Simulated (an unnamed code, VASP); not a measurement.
# MgO in VASP and in the unnamed code

```xyz
2
Lattice="0.0000 2.1351 2.1351 2.1351 0.0000 2.1351 2.1351 2.1351 0.0000" Properties=species:S:1:pos:R:3 pbc="T T T"
Mg    0.0000    0.0000    0.0000
O     2.1351    1.5351    1.8352
```

Alike in both runs: task single point; functional LDA; k mesh 6 × 6 × 6; occupations gaussian, width 0.05 eV; no spin polarisation.

```csv
,VASP,unnamed code
version,VASP 6.6.1,unnamed code
potentials or method,"VASP PAW LDA potentials, release 64 (Mg_sv, O), cutoff 600 eV","scalar-relativistic, plane waves, PAW"
valence electrons in the cell,16,16
```

```tsv
	VASP	unnamed code	unnamed code less VASP
gap on the k mesh at the Fermi level (eV)	4.07	4.05	-0.026
least direct gap on the mesh (eV)	4.16	4.13	-0.034
rms of the force components (eV/Å)	5.988	5.814	-0.1741
```

LDA's correlation is that of Perdew and Zunger in VASP and of Perdew and Wang (1992) in the unnamed code. Atom by atom the forces differ by 0.174 eV/Å (rms over components).

The k mesh is coarse, so the values compare programs but aren't converged. Noted on VASP's run: the cutoff is short for stress, so the pressure is rough.

A second look at the settings:

A setting needs another look in the VASP run above. ENCUT = 600 eV leaves little margin over the default cutoff (ENMAX) of the Mg_sv potential. An incomplete basis shows most in the stress, where it acts as a false pressure (Pulay stress), and so also in a relaxed cell. The usual choice for stresses is about 1.3 times the largest ENMAX.

The run was repeated with this line in the INCAR, and nothing else changed:

```
ENCUT = 650
```

|  | first run | second run |
| --- | --- | --- |
| pressure (GPa) | 37.16 | 36.75 |
| gap on the k mesh (eV) | 4.07 | 4.07 |
| largest force on an atom (eV/Å) | 10.372 | 10.361 |

With the change the pressure falls by 0.41 GPa. As far as this setting goes, the second run's values are the better ones. The other settings and the input cell are as before, and weren't tested.

Both runs used VASP 6.6.1, the later one in a build with local bug fixes that don't change this comparison.

Command lines:

- VASP: `mpirun -np 1 vasp_std > vasp.out`
- unnamed code: `dft run input.yaml --threads 1 --pin off --max-ram 2560MiB --backend cpu --events-out ev --progress --plain --runs-dir out`
